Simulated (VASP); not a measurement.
Here is a VASP 6.6.1 calculation.

The input INCAR:

```
SYSTEM = MgSe
PREC     = Normal         ! precision mode
ENCUT    = 520            ! plane-wave cutoff, eV
EDIFF    = 1E-5           ! SCF threshold, eV
ISMEAR   = 0              ! smearing method
SIGMA    = 0.05           ! smearing width, eV
LREAL    = Auto         
LASPH    = .True.         ! aspherical terms in the spheres
NELM     = 80             ! most SCF steps
ALGO     = Fast           ! electronic algorithm
ISIF     = 3              ! what is computed and relaxed
LWAVE    = .False.        ! write WAVECAR
LCHARG   = .False.        ! write CHGCAR
GGA      = PE             ! functional
IBRION   = 2              ! ionic algorithm
NSW      = 110            ! ionic steps
EDIFFG   = -0.03          ! ionic threshold
ISYM     = 0            
KPAR     = 4
```

KPOINTS

```
regular mesh
0
Gamma
  5 5 5
  0 0 0
```

The input POSCAR:

```
MgSe
1.0
   -0.0377713800      2.9369103300      2.9308254000
    6.0212243900     -0.1181236800      5.9042317300
    5.9550449000      5.8502221200     -0.0519442000
Mg Se
4 4
Direct
    0.0141686000      0.9875891700      0.0059494600
    0.9983139300      0.0128055700      0.4988955700
    0.9871543700      0.5056691700      0.0085849600
    0.9934782300      0.4976878900      0.5053132900
    0.7171054400      0.3577803400      0.3867048000
    0.7606173800      0.3699311000      0.8782606700
    0.7489017800      0.8761950800      0.3747559000
    0.7293609900      0.8777123000      0.8827152700
```

Potentials or basis: VASP PAW PBE potentials, release 64 (Mg, Se).

Launch:

```sh
$ cat potpaw_PBE.64/Mg/POTCAR potpaw_PBE.64/Se/POTCAR > POTCAR
$ mpirun -np 4 vasp_std > vasp.out
```

Task: Estimate the space group after relaxing (to 0.05 Å).

Result: F-43m (No. 216).

Task: What does it give for the relaxed volume?

Result: 26.90 Å³/atom.

Task: Predict the relaxed cell.

Result: a = 4.241 Å, b = 8.469 Å, c = 8.467 Å, α = 60.08°, β = 60.00°, γ = 60.01°.

Forces in eV/Å, atoms in the order of the input:
```
Mg  -0.002 -0.012 -0.004
Mg   0.009  0.000  0.002
Mg  -0.007  0.001 -0.009
Mg  -0.009  0.023  0.006
Se  -0.004 -0.006  0.000
Se   0.012 -0.004  0.013
Se  -0.002  0.000 -0.001
Se   0.004 -0.002 -0.008
```

Run time: the PBE cell relaxation behind this (8 atoms in its input) took 2.6 min of wall time on 4 MPI ranks of Intel Xeon 6975P-C (Granite Rapids). The host was shared with other jobs.

Follow-up:

There is a warning in the output of the VASP run above:

```
You have a (more or less) 'small supercell' and for smaller cells
it is recommended to use the reciprocal-space projection scheme!
The real-space optimization is not efficient for small cells and it
is also less accurate ...
Therefore, set LREAL=.FALSE. in the INCAR file.
```

LREAL = Auto evaluates the projectors on a real-space grid. That approximation is meant to save time in large cells, and LREAL = .FALSE. avoids its error.

The run was repeated with this line in the INCAR, and nothing else changed:

```
LREAL = .FALSE.
```

The warning no longer appears.

|  | first run | second run |
| --- | --- | --- |
| relaxed volume per atom (Å³) | 26.90 | 26.93 |
| relaxed length of the first cell vector (Å) | 4.241 | 4.244 |
| relaxed length of the second cell vector (Å) | 8.469 | 8.476 |
| relaxed length of the third cell vector (Å) | 8.467 | 8.470 |

Here the values hardly move, which could only be known by checking.

Both runs used VASP 6.6.1, the later one in a build with local bug fixes. The second took 16 min on one core of an Intel Xeon Platinum 8375C, on a shared host.
